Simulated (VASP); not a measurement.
# Quasiparticle energies of HfS2 in VASP, part 3 of 4

Wanted: how far GW moves the Kohn-Sham levels of HfS2. The cell is of the CdI2 type, one of the forms listed for this formula. The start joins lattice constants measured in a paper with the fractional positions of a database entry.

VASP 6.6.1, plane waves and PAW; the level of theory is named at each step.

So far, quasiparticle gap on the mesh (eV): step 4 (G0W0, ENCUTGW 100, bands in the sums 160) 2.05.

### Step 6. G0W0, ENCUTGW 140, bands in the sums 256

This step: G0W0 on PBE; plane waves and PAW (Hf_sv_GW, S_GW) (VASP 6.6.1).

ENCUTGW rises to 140 eV and the bands with it, to about the number of plane waves under that cutoff.

INCAR

```
SYSTEM = HfS2
PREC = Accurate
ENCUT = 330
ISMEAR = 0
SIGMA = 0.01
LREAL = .FALSE.
GGA = PE
NBANDS = 256
LASPH = .TRUE.
ALGO = EVGW0
NELMGW = 1
ENCUTGW = 140
NOMEGA = 48
PRECFOCK = Fast
NBANDSGW = 24
LWAVE = .FALSE.
LCHARG = .FALSE.
```

POSCAR

```
HfS2
1.0
    3.6350000000      0.0000000000      0.0000000000
   -1.8175000000      3.1480020000      0.0000000000
    0.0000000000      0.0000000000      5.8500000000
Hf S
1 2
Direct
    0.0000000000      0.0000000000      0.0000000000
    0.6666666700      0.3333333300      0.7531927088
    0.3333333300      0.6666666700      0.2468072912
```

KPOINTS

```
Automatic mesh
0
Gamma
6 6 4
0 0 0
```

PAW data sets: Hf_sv_GW and S_GW (PBE family, release 64).

On the command line:

```console
> mpirun -np 8 vasp_std
```

Output:

```text
[banner, memory and clock lines left out]
running    8 mpi-ranks, on    1 nodes
[...]
[... a notice as in an earlier step ...]

|                                                                             |
|           W    W    AA    RRRRR   N    N  II  N    N   GGGG   !!!           |
|           W    W   A  A   R    R  NN   N  II  NN   N  G    G  !!!           |
|           W    W  A    A  R    R  N N  N  II  N N  N  G       !!!           |
|           W WW W  AAAAAA  RRRRR   N  N N  II  N  N N  G  GGG   !            |
|           WW  WW  A    A  R   R   N   NN  II  N   NN  G    G                |
|           W    W  A    A  R    R  N    N  II  N    N   GGGG   !!!           |
|                                                                             |
|     The default for ENCUTGWSOFT is different in this version of VASP.       |
|     please manually set ENCUTGWSOFT =140 in the INCAR file.                 |
|                                                                             |

[...]
total number of BLAS operations      19680.36 Gflops
NQ=  20    0.3333    0.0000    0.5000,
|.........|.........|.........|.........|.........|.........|.........|.........
[... 13 lines left out ...]
 total number of BLAS operations      24029.92 Gflops
NQ=  24    0.3333    0.3333    0.5000,
|.........|.........|.........|.........|.........|.........|.........|.........
 performed      48834000 updates of chi_q(r,r)
 total number of BLAS operations      24699.92 Gflops
 resolving degeneracies of screened two electron integrals

 calculate QP shifts <psi_nk| G(iteration)W_0 |psi_nk>: iteration 1
 entering main loop
[key lines of the parts left out:]
E-fermi :   5.1878
```

The job ended after 8.7 min (8 MPI ranks of Intel Xeon 6975P-C (Granite Rapids), shared host; peak memory 2.8 GiB).

From OUTCAR (step 6):

```text
 QP shifts <psi_nk| G(iteration)W_0 |psi_nk>: iteration 1
 for sc-GW calculations column KS-energies equals QP-energies in previous step
 and V_xc(KS)=  KS-energies - (<T + V_ion + V_H > + <T+V_H+V_ion>^1  + <V_x>^1)
 k-point   1 :       0.0000    0.0000    0.0000
  band No.  KS-energies  QP-energies   sigma(KS)   V_xc(KS)     V^pw_x(r,r')   Z            occupation Imag(sigma)
    ...
      9       1.8340       1.1023     -14.2666     -13.2920     -16.5416       0.7508       2.0000       0.4072
     10       4.5413       3.8647     -14.5785     -13.6922     -15.9579       0.7633       2.0000       0.2337
     11       4.5413       3.8647     -14.5785     -13.6922     -15.9579       0.7633       2.0000       0.2337
     12       4.6891       4.0079     -14.3791     -13.4819     -15.7914       0.7592       2.0000       0.2459
     13       6.5819       7.2002     -12.1224     -12.9219      -7.7569       0.7733       0.0000      -0.3323
     14       6.5819       7.2002     -12.1224     -12.9219      -7.7569       0.7733       0.0000      -0.3323
     15       7.2078       7.7750     -11.7975     -12.5359      -7.2817       0.7681       0.0000      -0.3786
     16       9.9741      10.7090     -12.7377     -13.6892      -8.4611       0.7724       0.0000      -0.3682
    ...

[... 1 part as in an earlier step ...]

[... 2 further parts left out ...]
[key lines of the parts left out:]
E-fermi :   5.1878
```

The gap is now 2.124 eV, +78 meV against the GW run before. Spin-orbit coupling is left out. VASP warns that the automatic setting of its frequency mesh failed and advises more k points, so the value is in doubt.

### Step 7. Empty bands

This step: PBE; plane waves and PAW (Hf_sv_GW, S_GW) (VASP 6.6.1).

The empty bands are made again, for the run that follows.

INCAR

```
SYSTEM = HfS2
PREC = Accurate
ENCUT = 330
ISMEAR = 0
SIGMA = 0.01
LREAL = .FALSE.
GGA = PE
NBANDS = 368
LASPH = .TRUE.
ALGO = Exact
NELM = 1
LWAVE = .TRUE.
LCHARG = .FALSE.
LOPTICS = .TRUE.
NEDOS = 1000
CSHIFT = 0.1
```

POSCAR is that of step 6.

KPOINTS is that of step 6.

On the command line:

```console
> mpirun -np 8 vasp_std
```

Output:

```text
[banner, memory and clock lines left out]
running    8 mpi-ranks, on    1 nodes
[...]
[... a notice as in an earlier step ...]

 LDA part: xc-table for (Slater+PW92), standard interpolation
 found WAVECAR, reading the header
  number of bands has changed, file:    18 present:   368
  trying to continue reading WAVECAR, but it might fail
 POSCAR, INCAR and KPOINTS ok, starting setup
[...]
reading WAVECAR
 random initialization beyond band           18
 the WAVECAR file was read successfully
 initial charge from wavefunction
 entering main loop
       N       E                     dE             d eps       ncg     rms          rms(c)
DIA:   1    -0.256555579151E+02   -0.25656E+02    0.00000E+00     0   0.000E+00
   1 F= -.25655558E+02 E0= -.25655558E+02  d E =-.126427E-11
 writing wavefunctions
 optical routines
 imaginary and real dielectric function
 recalculating local potential from charge density
 direction            1
 direction            2
 direction            3
```

Run time: 11 s. Hardware: 8 MPI ranks; peak memory 1.6 GiB; 66 s of CPU time.

Parts of OUTCAR (step 7):

```text
  Total        0.3065910      0.3065909      0.6204971      0.0000000      0.0000000      0.0000000
  in kB        7.3379489      7.3379474     14.8509791      0.0000000      0.0000000      0.0000000
  external PRESSURE =       9.8422918 kB  Pullay stress =       0.0000000 kB

 POSITION                                       TOTAL-FORCE (eV/Angst)
 -----------------------------------------------------------------------------------
      0.00000      0.00000      0.00000        -0.000000      0.000000      0.000000
      1.81750      1.04933      4.40618         0.000000     -0.000000     -0.010291
     -0.00000      2.09867      1.44382        -0.000000      0.000000      0.010291
 -----------------------------------------------------------------------------------
    total drift:                                0.000000      0.000000     -0.000000

  FREE ENERGIE OF THE ION-ELECTRON SYSTEM (eV)
  ---------------------------------------------------
  free  energy   TOTEN  =       -25.6555579151 eV

  energy  without entropy=      -25.6555579151  energy(sigma->0) =      -25.65555792

[... 1 part as in an earlier step ...]

[... 2 further parts left out ...]
[key lines of the parts left out:]
E-fermi :   4.7306
```

WAVECAR now holds 368 bands for 24 electrons.

### Step 8. G0W0, ENCUTGW 180, bands in the sums 368

This step: G0W0 on PBE; plane waves and PAW (Hf_sv_GW, S_GW) (VASP 6.6.1).

ENCUTGW rises to 180 eV and the bands with it, to about the number of plane waves under that cutoff.

INCAR

```
SYSTEM = HfS2
PREC = Accurate
ENCUT = 330
ISMEAR = 0
SIGMA = 0.01
LREAL = .FALSE.
GGA = PE
NBANDS = 368
LASPH = .TRUE.
ALGO = EVGW0
NELMGW = 1
ENCUTGW = 180
NOMEGA = 48
PRECFOCK = Fast
NBANDSGW = 24
LWAVE = .FALSE.
LCHARG = .FALSE.
```

POSCAR is that of step 7.

KPOINTS is that of step 7.

On the command line:

```console
> mpirun -np 8 vasp_std
```

Output:

```text
[banner, memory and clock lines left out]
running    8 mpi-ranks, on    1 nodes
[...]
[... a notice as in an earlier step ...]

|                                                                             |
|           W    W    AA    RRRRR   N    N  II  N    N   GGGG   !!!           |
|           W    W   A  A   R    R  NN   N  II  NN   N  G    G  !!!           |
|           W    W  A    A  R    R  N N  N  II  N N  N  G       !!!           |
|           W WW W  AAAAAA  RRRRR   N  N N  II  N  N N  G  GGG   !            |
|           WW  WW  A    A  R   R   N   NN  II  N   NN  G    G                |
|           W    W  A    A  R    R  N    N  II  N    N   GGGG   !!!           |
|                                                                             |
|     The default for ENCUTGWSOFT is different in this version of VASP.       |
|     please manually set ENCUTGWSOFT =180 in the INCAR file.                 |
|                                                                             |

[...]
total number of BLAS operations      59738.30 Gflops
NQ=  20    0.3333    0.0000    0.5000,
|.........|.........|.........|.........|.........|.........|.........|.........
 performed      59308000 updates of chi_q(r,r)
 total number of BLAS operations      63139.18 Gflops
NQ=  21    0.5000    0.0000    0.5000,
|.........|.........|.........|.........|.........|.........|.........|.........
 performed      61615000 updates of chi_q(r,r)
 total number of BLAS operations      65639.48 Gflops
NQ=  22    0.1667    0.1667    0.5000,
|.........|.........|.........|.........|.........|.........|.........|.........
 performed      64859000 updates of chi_q(r,r)
 total number of BLAS operations      69192.34 Gflops
NQ=  23    0.3333    0.1667    0.5000,
|.........|.........|.........|.........|.........|.........|.........|.........
 performed      68632000 updates of chi_q(r,r)
 total number of BLAS operations      73325.57 Gflops
NQ=  24    0.3333    0.3333    0.5000,
|.........|.........|.........|.........|.........|.........|.........|.........
 performed      70639000 updates of chi_q(r,r)
 total number of BLAS operations      75407.00 Gflops
 resolving degeneracies of screened two electron integrals

 calculate QP shifts <psi_nk| G(iteration)W_0 |psi_nk>: iteration 1
 entering main loop
[key lines of the parts left out:]
E-fermi :   5.1878
```

It took 13 min on 8 MPI ranks; peak memory 3.8 GiB.

OUTCAR, selected parts (step 8):

```text
 QP shifts <psi_nk| G(iteration)W_0 |psi_nk>: iteration 1
 for sc-GW calculations column KS-energies equals QP-energies in previous step
 and V_xc(KS)=  KS-energies - (<T + V_ion + V_H > + <T+V_H+V_ion>^1  + <V_x>^1)
 k-point   1 :       0.0000    0.0000    0.0000
  band No.  KS-energies  QP-energies   sigma(KS)   V_xc(KS)     V^pw_x(r,r')   Z            occupation Imag(sigma)
    ...
      9       1.8340       1.0156     -14.3829     -13.2920     -16.5416       0.7502       2.0000       0.4047
     10       4.5413       3.7573     -14.7203     -13.6922     -15.9579       0.7626       2.0000       0.2338
     11       4.5413       3.7573     -14.7203     -13.6922     -15.9579       0.7626       2.0000       0.2338
     12       4.6891       3.9039     -14.5171     -13.4819     -15.7914       0.7585       2.0000       0.2458
     13       6.5819       7.1320     -12.2100     -12.9219      -7.7569       0.7727       0.0000      -0.3329
     14       6.5819       7.1320     -12.2100     -12.9219      -7.7569       0.7727       0.0000      -0.3329
     15       7.2078       7.7072     -11.8853     -12.5359      -7.2817       0.7676       0.0000      -0.3787
     16       9.9741      10.6141     -12.8596     -13.6892      -8.4611       0.7716       0.0000      -0.3670
    ...

[... 1 part as in an earlier step ...]

[... 2 further parts left out ...]
[key lines of the parts left out:]
E-fermi :   5.1878
```

The gap is now 2.165 eV, +41 meV against the GW run before. Spin-orbit coupling is left out. VASP warns that the automatic setting of its frequency mesh failed and advises more k points, so the value is in doubt.

### Step 9. Empty bands

This step: PBE; plane waves and PAW (Hf_sv_GW, S_GW) (VASP 6.6.1).

The empty bands are made again, for the run that follows.

INCAR

```
SYSTEM = HfS2
PREC = Accurate
ENCUT = 330
ISMEAR = 0
SIGMA = 0.01
LREAL = .FALSE.
GGA = PE
NBANDS = 504
LASPH = .TRUE.
ALGO = Exact
NELM = 1
LWAVE = .TRUE.
LCHARG = .FALSE.
LOPTICS = .TRUE.
NEDOS = 1000
CSHIFT = 0.1
```

POSCAR is that of step 8.

KPOINTS is that of step 8.

On the command line:

```console
> mpirun -np 8 vasp_std
```

Output:

```text
[banner, memory and clock lines left out]
running    8 mpi-ranks, on    1 nodes
[...]
[... a notice as in an earlier step ...]

 LDA part: xc-table for (Slater+PW92), standard interpolation
 found WAVECAR, reading the header
  number of bands has changed, file:    18 present:   504
  trying to continue reading WAVECAR, but it might fail
 POSCAR, INCAR and KPOINTS ok, starting setup
[...]
reading WAVECAR
 random initialization beyond band           18
 the WAVECAR file was read successfully
 initial charge from wavefunction
 entering main loop
       N       E                     dE             d eps       ncg     rms          rms(c)
[... 1 cycle as in an earlier step ...]
   1 F= -.25655558E+02 E0= -.25655558E+02  d E =-.945638E-35
 writing wavefunctions
 optical routines
 imaginary and real dielectric function
 recalculating local potential from charge density
 direction            1
 direction            2
 direction            3
```

It took 10 s on 8 MPI ranks; peak memory 1.5 GiB.

OUTCAR, selected parts (step 9):

```text
  Total        0.3065910      0.3065909      0.6204973      0.0000000     -0.0000000     -0.0000000
  in kB        7.3379490      7.3379474     14.8509834      0.0000000     -0.0000000     -0.0000000
  external PRESSURE =       9.8422933 kB  Pullay stress =       0.0000000 kB

 POSITION                                       TOTAL-FORCE (eV/Angst)
 -----------------------------------------------------------------------------------
      0.00000      0.00000      0.00000        -0.000000      0.000000      0.000000
      1.81750      1.04933      4.40618        -0.000000     -0.000000     -0.010291
     -0.00000      2.09867      1.44382         0.000000      0.000000      0.010291
 -----------------------------------------------------------------------------------
    total drift:                                0.000000      0.000000     -0.000000

[... 3 parts as in an earlier step ...]

[... 2 further parts left out ...]
[key lines of the parts left out:]
E-fermi :   4.7730
```

WAVECAR now holds 504 bands for 24 electrons.

### Step 10. G0W0, ENCUTGW 220, bands in the sums 504

This step: G0W0 on PBE; plane waves and PAW (Hf_sv_GW, S_GW) (VASP 6.6.1).

ENCUTGW rises to 220 eV and the bands with it, to about the number of plane waves under that cutoff.

INCAR

```
SYSTEM = HfS2
PREC = Accurate
ENCUT = 330
ISMEAR = 0
SIGMA = 0.01
LREAL = .FALSE.
GGA = PE
NBANDS = 504
LASPH = .TRUE.
ALGO = EVGW0
NELMGW = 1
ENCUTGW = 220
NOMEGA = 48
PRECFOCK = Fast
NBANDSGW = 24
LWAVE = .FALSE.
LCHARG = .FALSE.
```

POSCAR is that of step 9.

KPOINTS is that of step 9.

On the command line:

```console
> mpirun -np 8 vasp_std
```

Output:

```text
[banner, memory and clock lines left out]
running    8 mpi-ranks, on    1 nodes
[...]
[... a notice as in an earlier step ...]

|                                                                             |
|           W    W    AA    RRRRR   N    N  II  N    N   GGGG   !!!           |
|           W    W   A  A   R    R  NN   N  II  NN   N  G    G  !!!           |
|           W    W  A    A  R    R  N N  N  II  N N  N  G       !!!           |
|           W WW W  AAAAAA  RRRRR   N  N N  II  N  N N  G  GGG   !            |
|           WW  WW  A    A  R   R   N   NN  II  N   NN  G    G                |
|           W    W  A    A  R    R  N    N  II  N    N   GGGG   !!!           |
|                                                                             |
|     The default for ENCUTGWSOFT is different in this version of VASP.       |
|     please manually set ENCUTGWSOFT =220 in the INCAR file.                 |
|                                                                             |

[...]
total number of BLAS operations     152274.15 Gflops
NQ=  20    0.3333    0.0000    0.5000,
|.........|.........|.........|.........|.........|.........|.........|.........
 performed      81537000 updates of chi_q(r,r)
 total number of BLAS operations     161262.10 Gflops
NQ=  21    0.5000    0.0000    0.5000,
|.........|.........|.........|.........|.........|.........|.........|.........
 performed      84713000 updates of chi_q(r,r)
 total number of BLAS operations     167716.27 Gflops
NQ=  22    0.1667    0.1667    0.5000,
|.........|.........|.........|.........|.........|.........|.........|.........
 performed      89171000 updates of chi_q(r,r)
 total number of BLAS operations     176561.56 Gflops
NQ=  23    0.3333    0.1667    0.5000,
|.........|.........|.........|.........|.........|.........|.........|.........
 performed      94355000 updates of chi_q(r,r)
 total number of BLAS operations     186600.44 Gflops
NQ=  24    0.3333    0.3333    0.5000,
|.........|.........|.........|.........|.........|.........|.........|.........
 performed      97119000 updates of chi_q(r,r)
 total number of BLAS operations     192085.89 Gflops
 resolving degeneracies of screened two electron integrals

 calculate QP shifts <psi_nk| G(iteration)W_0 |psi_nk>: iteration 1
 entering main loop
[key lines of the parts left out:]
E-fermi :   5.1878
```

Elapsed: 15 min, on 8 MPI ranks; peak memory 5.3 GiB; 1.9 h of CPU time.

Parts of OUTCAR (step 10):

```text
 QP shifts <psi_nk| G(iteration)W_0 |psi_nk>: iteration 1
 for sc-GW calculations column KS-energies equals QP-energies in previous step
 and V_xc(KS)=  KS-energies - (<T + V_ion + V_H > + <T+V_H+V_ion>^1  + <V_x>^1)
 k-point   1 :       0.0000    0.0000    0.0000
  band No.  KS-energies  QP-energies   sigma(KS)   V_xc(KS)     V^pw_x(r,r')   Z            occupation Imag(sigma)
    ...
      9       1.8340       0.9598     -14.4577     -13.2920     -16.5416       0.7500       2.0000       0.4076
     10       4.5413       3.6876     -14.8122     -13.6922     -15.9579       0.7623       2.0000       0.2370
     11       4.5413       3.6876     -14.8122     -13.6922     -15.9579       0.7623       2.0000       0.2370
     12       4.6891       3.8365     -14.6064     -13.4819     -15.7914       0.7582       2.0000       0.2487
     13       6.5819       7.0870     -12.2679     -12.9219      -7.7569       0.7724       0.0000      -0.3251
     14       6.5819       7.0870     -12.2679     -12.9219      -7.7569       0.7724       0.0000      -0.3251
     15       7.2078       7.6618     -11.9442     -12.5359      -7.2817       0.7673       0.0000      -0.3713
     16       9.9741      10.5510     -12.9410     -13.6892      -8.4611       0.7711       0.0000      -0.3596
    ...

[... 1 part as in an earlier step ...]

[... 2 further parts left out ...]
[key lines of the parts left out:]
E-fermi :   5.1878
```

The gap is now 2.191 eV, +26 meV against the GW run before. Spin-orbit coupling is left out. VASP warns that the automatic setting of its frequency mesh failed and advises more k points, so the value is in doubt.

### Rerun on a finer frequency grid

The log of the run of step 10 holds a warning that should have been acted on:

```text
|     Automatic setting of frequency mesh for GW failed. Frequency mesh       |
|     properly not suitable for determining QP energies. Consider             |
|     increasing number of kpoints.                                           |
```

The input set NOMEGA = 48 and nothing else about the grid, which reaches 354 eV with a spacing of 0.79 eV near 10 eV. Its first step, 0.93 eV, is too large beside a starting gap of 1.00 eV. The warning suggests more k points, but the grid itself can be refined on the same mesh. A coarse grid also brings a wide broadening, because the default CSHIFT goes as OMEGAMAX/NOMEGA, and that shifts the quasiparticle levels.

The rerun takes more frequencies, sets the end of the grid's dense part (OMEGAMAX), and fixes CSHIFT so that grid and broadening can be tested one at a time. After a fresh ground state and empty bands, the GW step runs with these changes:

```diff
-NOMEGA = 48
+NOMEGA = 384
+MAXMEM = 1400
+OMEGAMAX = 30
+CSHIFT = 0.2
```

MAXMEM only caps each rank's memory. All runs of the test:

| run | NOMEGA | OMEGAMAX (eV) | CSHIFT (eV) | spacing near 10 eV (eV) | grid warning | gap (eV) | wall time |
| --- | --- | --- | --- | --- | --- | --- | --- |
| first run | 48 | default | default | 0.79 | yes | 2.191 | 15 min |
| the same again | 48 | default | default | 0.79 | yes | 2.191 | 20 min |
| test | 192 | 30 | 0.4 | 0.31 | no | 1.993 | 18 min |
| test | 192 | 30 | 0.2 | 0.31 | no | 1.974 | 18 min |
| rerun | 384 | 30 | 0.2 | 0.15 | no | 1.971 | 20 min |

Doubling the grid from 192 to 384 points moves the gap by 3 meV, and the warning is gone. Halving the broadening from 0.4 to 0.2 eV moves it by 19 meV. The rerun is thus converged in the frequency integration to about 0.02 eV. The first run was on 8 MPI ranks of Intel Xeon 6975P-C (Granite Rapids), shared host. The new runs used another build of VASP 6.6.1, on 14 MPI ranks of AMD EPYC (Zen 5) in a virtual machine, shared host.

Each of these GW runs was repeated in this way:

| run | first gap (eV) | rerun (eV) | change (eV) | direct gap (eV) | NOMEGA | last doubling (eV) | wall time, on various hosts |
| --- | --- | --- | --- | --- | --- | --- | --- |
| G0W0 on PBE, 160 bands, ENCUTGW 100 eV | 2.046 | 1.832 | -0.214 | 2.979 → 2.748 | 48 → 384 | -0.001 | 4.1 min (8 ranks) → 8.5 min (8 ranks) |
| G0W0 on PBE, 256 bands, ENCUTGW 140 eV (step 6) | 2.124 | 1.908 | -0.216 | 3.046 → 2.812 | 48 → 384 | -0.002 | 8.7 min (8 ranks) → 10 min (16 ranks) |
| G0W0 on PBE, 368 bands, ENCUTGW 180 eV (step 8) | 2.165 | 1.949 | -0.216 | 3.080 → 2.845 | 48 → 384 | -0.003 | 13 min (8 ranks) → 18 min (16 ranks) |
| G0W0 on PBE, 504 bands, ENCUTGW 220 eV (step 10) | 2.191 | 1.971 | -0.220 | 3.101 → 2.863 | 48 → 384 | -0.003 | 15 min (8 ranks) → 20 min (14 ranks) |

The coarse grids put every gap too high, by 0.21 to 0.22 eV. The reruns' values replace them. Differences between these gaps change by up to 0.006 eV. Anything else that rests on VASP's first quasiparticle levels still carries the first grid's error. Convergence in the bands, the response cutoff and the k mesh is a separate matter, which this test doesn't settle.

[end of part 3 of 4]

[Lines on the potential files, build, host, timing and source positions are cut from VASP's logs without a mark.]

[Logs are printed without paths, hosts, clocks, repeated set-up lines and the standing remarks that a program may print on its own settings, such as how far it seeks lower states.]

[Hosts, paths, dates, database ids (printed as entryN), source tags and the programs' standing remarks are cut or masked in the printed files.]

[Pressures printed for these runs are not shown converged in the cutoff: they can be off by several GPa and have the wrong sign.]

[In band tables of VASP the shares of atoms and orbitals are scaled to a sum of 1 inside the atoms' spheres.]
